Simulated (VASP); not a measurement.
# Si (P6_3/mmc) in VASP: notebook

The runs below take Si through single point, relaxation of cell and atoms, with PBE.

All numbers are computed with VASP 6.6.1; they aren't measurements. Logs are shortened: lines on timing, memory, paths and dates and some standing lists are left out, and cuts for length are marked.

## 1. The crystal as given

The structure is hexagonal, space group P6_3/mmc (No. 194). Conventional cell: a = 2.851 Å, b = 2.851 Å, c = 12.428 Å, α = 90.00°, β = 90.00°, γ = 120.00°. Si (site symmetry 3m) is surrounded by 12 Si at 2.62 to 2.85 Å. Si (site symmetry -6m2) is surrounded by 12 Si at 2.66 to 2.85 Å.

The cell was built by a generator and needn't be a form met in nature.

## 2. Single point, PBE

File INCAR:

```
SYSTEM = Si
PREC = Accurate ; ENCUT = 520
EDIFF = 1E-6 ; ISMEAR = 0
SIGMA = 0.1 ; LREAL = .False.
LASPH = .True. ; NELM = 100
ALGO = Normal ; ISIF = 2
LWAVE = .False. ; LCHARG = .True.
GGA = PE ; LELF = .True.
LVHAR = .True. ; NBANDS = 21
```

File KPOINTS:

```
regular mesh
0
Gamma
  15 15 4
  0 0 0
```

File POSCAR:

```
Si
1.0
    2.8511393705      0.0000000000      0.0000000000
   -1.4255696853      2.4691591246      0.0000000000
    0.0000000000      0.0000000000     12.4282112842
Si
6
Direct
    0.6666666667      0.3333333333      0.9177625253
    0.0000000000      0.0000000000      0.2500000000
    0.6666666667      0.3333333333      0.5822374747
    0.3333333333      0.6666666667      0.4177625253
    0.0000000000      0.0000000000      0.7500000000
    0.3333333333      0.6666666667      0.0822374747
```

Potentials or basis: VASP PAW PBE potentials, release 64 (Si).

Run with:

```bash
$ cat potpaw_PBE.64/Si/POTCAR > POTCAR
$ mpirun -np 1 vasp_std > vasp.out
```

OUTCAR:

```text
SYSTEM = Si
   PREC = Accurate
   ENCUT = 520
   EDIFF = 1E-6
   ISMEAR = 0
   LREAL = .False.
   LASPH = .True.
   NELM = 100
   ISIF = 2
   GGA = PE

 ion  position               nearest neighbor table
   1  0.667  0.333  0.918-   6 2.62   6 2.62   6 2.62   5 2.66   5 2.66   5 2.66
   2  0.000  0.000  0.250-   4 2.66   6 2.66   4 2.66   6 2.66   4 2.66   6 2.66
   3  0.667  0.333  0.582-   4 2.62   4 2.62   4 2.62   5 2.66   5 2.66   5 2.66
   4  0.333  0.667  0.418-   3 2.62   3 2.62   3 2.62   2 2.66   2 2.66   2 2.66
   5  0.000  0.000  0.750-   1 2.66   3 2.66   1 2.66   3 2.66   1 2.66   3 2.66
   6  0.333  0.667  0.082-   1 2.62   1 2.62   1 2.62   2 2.66   2 2.66   2 2.66

  LATTYP: Found a hexagonal cell.
 ALAT       =     2.8511393705
 C/A-ratio  =     4.3590332387

  Lattice vectors:

 A1 = (   2.8511393705,   0.0000000000,   0.0000000000)
 A2 = (  -1.4255696853,   2.4691591246,   0.0000000000)
 A3 = (   0.0000000000,   0.0000000000,  12.4282112842)

Analysis of symmetry for initial positions (statically):
=====================================================================
 Subroutine PRICEL returns:
 Original cell was already a primitive cell.

 Routine SETGRP: Setting up the symmetry group for a
 hexagonal supercell.

 Subroutine GETGRP returns: Found 24 space group operations
 (whereof 12 operations were pure point group operations)
 out of a pool of 24 trial point group operations.

The static configuration has the point symmetry D_3d.
 The point group associated with its full space group is D_6h.

Analysis of symmetry for dynamics (positions and initial velocities):
=====================================================================
 Subroutine PRICEL returns:
 Original cell was already a primitive cell.

 Routine SETGRP: Setting up the symmetry group for a
 hexagonal supercell.

 Subroutine GETGRP returns: Found 24 space group operations
 (whereof 12 operations were pure point group operations)
 out of a pool of 24 trial point group operations.

The dynamic configuration has the point symmetry D_3d.
 The point group associated with its full space group is D_6h.

 Subroutine INISYM returns: Found 24 space group operations
 (whereof 12 operations are pure point group operations),
 and found     1 'primitive' translations

----------------------------------------------------------------------------------------

                                     Primitive cell

  volume of cell :      87.4936

  direct lattice vectors                    reciprocal lattice vectors
     2.851139370  0.000000000  0.000000000     0.350736976  0.202498087  0.000000000
    -1.425569685  2.469159125  0.000000000     0.000000000  0.404996175  0.000000000
     0.000000000  0.000000000 12.428211284     0.000000000  0.000000000  0.080462102

  length of vectors
     2.851139370  2.851139371 12.428211284     0.404996175  0.404996175  0.080462102

  position of ions in fractional coordinates (direct lattice)
     0.666666667  0.333333333  0.917762525
     0.000000000  0.000000000  0.250000000
     0.666666667  0.333333333  0.582237475
     0.333333333  0.666666667  0.417762525
     0.000000000  0.000000000  0.750000000
     0.333333333  0.666666667  0.082237475

  ion indices of the primitive-cell ions
   primitive index   ion index
                 1           1
                 2           2
                 3           3
                 4           4
                 5           5
                 6           6

----------------------------------------------------------------------------------------

 KPOINTS: regular mesh

Automatic generation of k-mesh.
 Grid dimensions read from file:
 generate k-points for:   15   15    4

 Generating k-lattice:

  Cartesian coordinates                     Fractional coordinates (reciprocal lattice)
     0.023382465  0.013499872  0.000000000     0.066666667  0.000000000  0.000000000
     0.000000000  0.026999745  0.000000000     0.000000000  0.066666667  0.000000000
     0.000000000  0.000000000  0.020115525     0.000000000  0.000000000  0.250000000

  Length of vectors
     0.026999745  0.026999745  0.020115525

  Shift w.r.t. Gamma in fractional coordinates (k-lattice)
     0.000000000  0.000000000  0.000000000

 Subroutine IBZKPT returns following result:
 ===========================================

 Found     81 irreducible k-points:

 Following reciprocal coordinates:
            Coordinates               Weight
  0.000000  0.000000  0.000000      1.000000
  0.066667  0.000000  0.000000      6.000000
  0.133333  0.000000  0.000000      6.000000
  0.200000 -0.000000  0.000000      6.000000
  0.266667  0.000000  0.000000      6.000000
  0.333333 -0.000000  0.000000      6.000000
[... 16 lines left out ...]
  0.333333  0.200000  0.000000     12.000000
  0.400000  0.200000  0.000000      6.000000
 [... further k-points ...]
   k-points           NKPTS =     81   k-points in BZ     NKDIM =     81   number of bands    NBANDS=     21
   number of dos      NEDOS =    301   number of ions     NIONS =      6
   total plane-waves  NPLWV =  55296
   dimension x,y,z NGX =    24 NGY =   24 NGZ =   96
   dimension x,y,z NGXF=    48 NGYF=   48 NGZF=  192
   ions per type =               6
   NGX,Y,Z   is equivalent  to a cutoff of  13.99, 13.99, 12.84 a.u.
   NGXF,Y,Z  is equivalent  to a cutoff of  27.99, 27.99, 25.68 a.u.
 SYSTEM =  Si
   PREC   = accura    normal or accurate (medium, high low for compatibility)
   ISTART =      0    job   : 0-new  1-cont  2-samecut
   ICHARG =      2    charge: 1-file 2-atom 10-const
   ISPIN  =      1    spin polarized calculation?
   LNONCOLLINEAR =      F non collinear calculations
   LSORBIT =      F    spin-orbit coupling
   LASPH  =      T    aspherical Exc in radial PAW
   ENCUT  =  520.0 eV  38.22 Ry    6.18 a.u.   5.30  5.30 23.11*2*pi/ulx,y,z
   NELM   =    100;   NELMIN=  2; NELMDL= -5     # of ELM steps
   EDIFF  = 0.1E-05   stopping-criterion for ELM
   LREAL  =      F    real-space projection
   EDIFFG = 0.1E-04   stopping-criterion for IOM
   NSW    =      0    number of steps for IOM
   IBRION =     -1    ionic relax: 0-MD 1-quasi-New 2-CG
   NFREE  =      0    steps in history (QN), initial steepest desc. (CG)
   ISIF   =      2    stress and relaxation
   ISYM   =      2    0-nonsym 1-usesym 2-fastsym
   POTIM  = 0.5000    time-step for ionic-motion
   TEBEG  =    0.0;   TEEND  =   0.0 temperature during run
   PSTRESS=    0.0 pullay stress
   NELECT =      24.0000    total number of electrons
   NUPDOWN=      -1.0000    fix difference up-down
   EMIN   =  10.00;   EMAX   =-10.00  energy-range for DOS
   EFERMI =   0.00;   METHOD = LEGACY
   ISMEAR =     0;   SIGMA  =   0.10  broadening in eV -4-tet -1-fermi 0-gaus
   EFERMI_NEDOS =   21; number of points for ismear=-14 and -15
   IALGO  =     38    algorithm
   IMIX   =      4    mixing-type and parameters
     AMIX     =   0.40;   BMIX     =  1.00
     AMIX_MAG =   1.60;   BMIX_MAG =  1.00
  volume/ion in A,a.u.               =      14.58        98.41
  Fermi-wavevector in a.u.,A,eV,Ry     =   1.063702  2.010105 15.394466  1.131461
  Thomas-Fermi vector in A             =   2.199195
   LORBIT       =      0    0 simple, 1 ext, 2 COOP (PROOUT), +10 PAW based schemes
   GGA     = PE    functional components
   LHFCALC =     F    Hartree Fock is set to
   AEXX    =    0.0000 exact exchange contribution
   IVDW    =     0    specifies the selected vdW correction
   LEPSILON=     F    determine dielectric tensor
   LRPA    =     F    only Hartree local field effects (RPA)
 non-spin polarized calculation
 Gauss-broadening in eV      SIGMA  =   0.10
  energy-cutoff  :      520.00
  volume of cell :       87.49
 maximum number of plane-waves:      2381
 NGX is ok and might be reduce to    24
   NGX = 11   NGY = 11   NGZ = 47

 number of electron      23.9999998 magnetization

 Free energy of the ion-electron system (eV)
  ---------------------------------------------------
  ext. energy  EPLUGINS =         0.00000000
  ---------------------------------------------------
  free energy    TOTEN  =       -29.35278477 eV

  energy without entropy =      -29.34431776  energy(sigma->0) =      -29.34855127

 E-fermi :  10.0080     XC(G=0): -11.1554

 val. band max:        9.9670435624   @ k =   0.4667   0.0667   0.0000
 cond. band min:      10.0649722175   @ k =   0.2000   0.0667   0.0000
 fundamental gap:      0.0979286551
 Fermi energy:        10.0080262573

 k-point     1 :       0.0000    0.0000    0.0000
  band No.  band energies     occupation
      1      -4.3403      2.00000
      2      -3.4646      2.00000
      3      -3.3320      2.00000
      4      -0.6512      2.00000
      5      -0.5519      2.00000
      6       3.7797      2.00000
[... 13 lines left out ...]
     20      18.1574      0.00000
     21      18.1574      0.00000

 k-point     2 :       0.0667    0.0000    0.0000
  band No.  band energies     occupation
      1      -4.2348      2.00000
      2      -3.3596      2.00000
      3      -3.2271      2.00000
      4      -0.5479      2.00000
      5      -0.4483      2.00000
      6       3.8771      2.00000
[... 13 lines left out ...]
     20      17.9576      0.00000
     21      18.3552      0.00000

 k-point     3 :       0.1333    0.0000    0.0000
  band No.  band energies     occupation
      1      -3.9187      2.00000
      2      -3.0448      2.00000
      3      -2.9126      2.00000
      4      -0.2383      2.00000
      5      -0.1380      2.00000
      6       4.1685      2.00000
[... 13 lines left out ...]
     20      17.7979      0.00000
     21      17.8501      0.00000
[... 457 lines left out ...]
 k-point    23 :       0.3333    0.2000    0.0000
  band No.  band energies     occupation
      1       0.7417      2.00000
      2       1.5946      2.00000
      3       1.6896      2.00000
      4       3.6986      2.00000
      5       4.2904      2.00000
      6       4.4586      2.00000
[... 13 lines left out ...]
     20      14.3424      0.00000
     21      14.8943      0.00000

 k-point    24 :       0.4000    0.2000    0.0000
  band No.  band energies     occupation
      1       2.0641      2.00000
      2       2.1209      2.00000
      3       2.7767      2.00000
      4       3.0259      2.00000
      5       3.2775      2.00000
      6       3.5039      2.00000
[... 13 lines left out ...]
     20      14.4059      0.00000
     21      14.7983      0.00000

 [... further k-points ...]
[... 5 lines left out ...]
  --------------------------------------------------------------------------------------
  -------------------------------------------------------------------------------------
  Total       -0.0329372     -0.0329372     -0.0054137      0.0000000      0.0000000      0.0000000
  in kB       -0.6031444     -0.6031444     -0.0991361      0.0000000      0.0000000      0.0000000
  external PRESSURE =      -0.4351416 kB  Pullay stress =       0.0000000 kB

 VOLUME and BASIS-vectors are now :
 -----------------------------------------------------------------------------
  energy-cutoff  :      520.00
  volume of cell :       87.49
      direct lattice vectors                 reciprocal lattice vectors
     2.851139370  0.000000000  0.000000000     0.350736976  0.202498087  0.000000000
    -1.425569685  2.469159125  0.000000000     0.000000000  0.404996175  0.000000000
     0.000000000  0.000000000 12.428211284     0.000000000  0.000000000  0.080462102

 POSITION                                       TOTAL-FORCE (eV/Angst)
 -----------------------------------------------------------------------------------
      1.42557      0.82305     11.40615        -0.000000      0.000000     -0.004605
      0.00000      0.00000      3.10705         0.000000      0.000000     -0.000000
      1.42557      0.82305      7.23617        -0.000000     -0.000000      0.004605
     -0.00000      1.64611      5.19204         0.000000      0.000000     -0.004605
      0.00000      0.00000      9.32116         0.000000      0.000000     -0.000000
     -0.00000      1.64611      1.02206        -0.000000     -0.000000      0.004605
 -----------------------------------------------------------------------------------
    total drift:                                0.000000     -0.000000     -0.000000

  FREE ENERGIE OF THE ION-ELECTRON SYSTEM (eV)
  ---------------------------------------------------
  free  energy   TOTEN  =       -29.3527847743 eV

  energy  without entropy=      -29.3443177567  energy(sigma->0) =      -29.34855127
```

Wall time 1.7 min (1 thread of Intel Xeon Platinum 8259CL at 2.50GHz (Skylake/Cascade Lake), shared host); peak memory 0.27 GiB.

Results:

| Quantity | Value |
| --- | --- |
| Free energy | -29.3528 eV |
| Pressure | 0.0 GPa |
| Largest force | 0.005 eV/Å |
| Band gap on the k mesh | none (metal or under the smearing width) |

Forces in eV/Å, atoms in the order of the input:
```
Si   0.000  0.000 -0.005
Si   0.000  0.000  0.000
Si   0.000  0.000  0.005
Si   0.000  0.000 -0.005
Si   0.000  0.000  0.000
Si   0.000  0.000  0.005
```

Levels at points of the mesh, in eV from the Fermi level:
| k point | band 10 | band 11 | band 12 | band 13 | band 14 | band 15 |
| --- | --- | --- | --- | --- | --- | --- |
| (0.00, 0.00, 0.00) | 6.46 | 6.46 | 6.68 | 6.68 | 7.00 | 7.00 |
| (0.00, 0.00, 0.50) | 3.82 | 6.55 | 6.55 | 6.55 | 6.55 | 7.25 |

[end of part 1 of 3]

The «fundamental gap» in VASP's log is the distance between the sampled levels on either side of the Fermi energy, which even a metal has on a finite mesh.
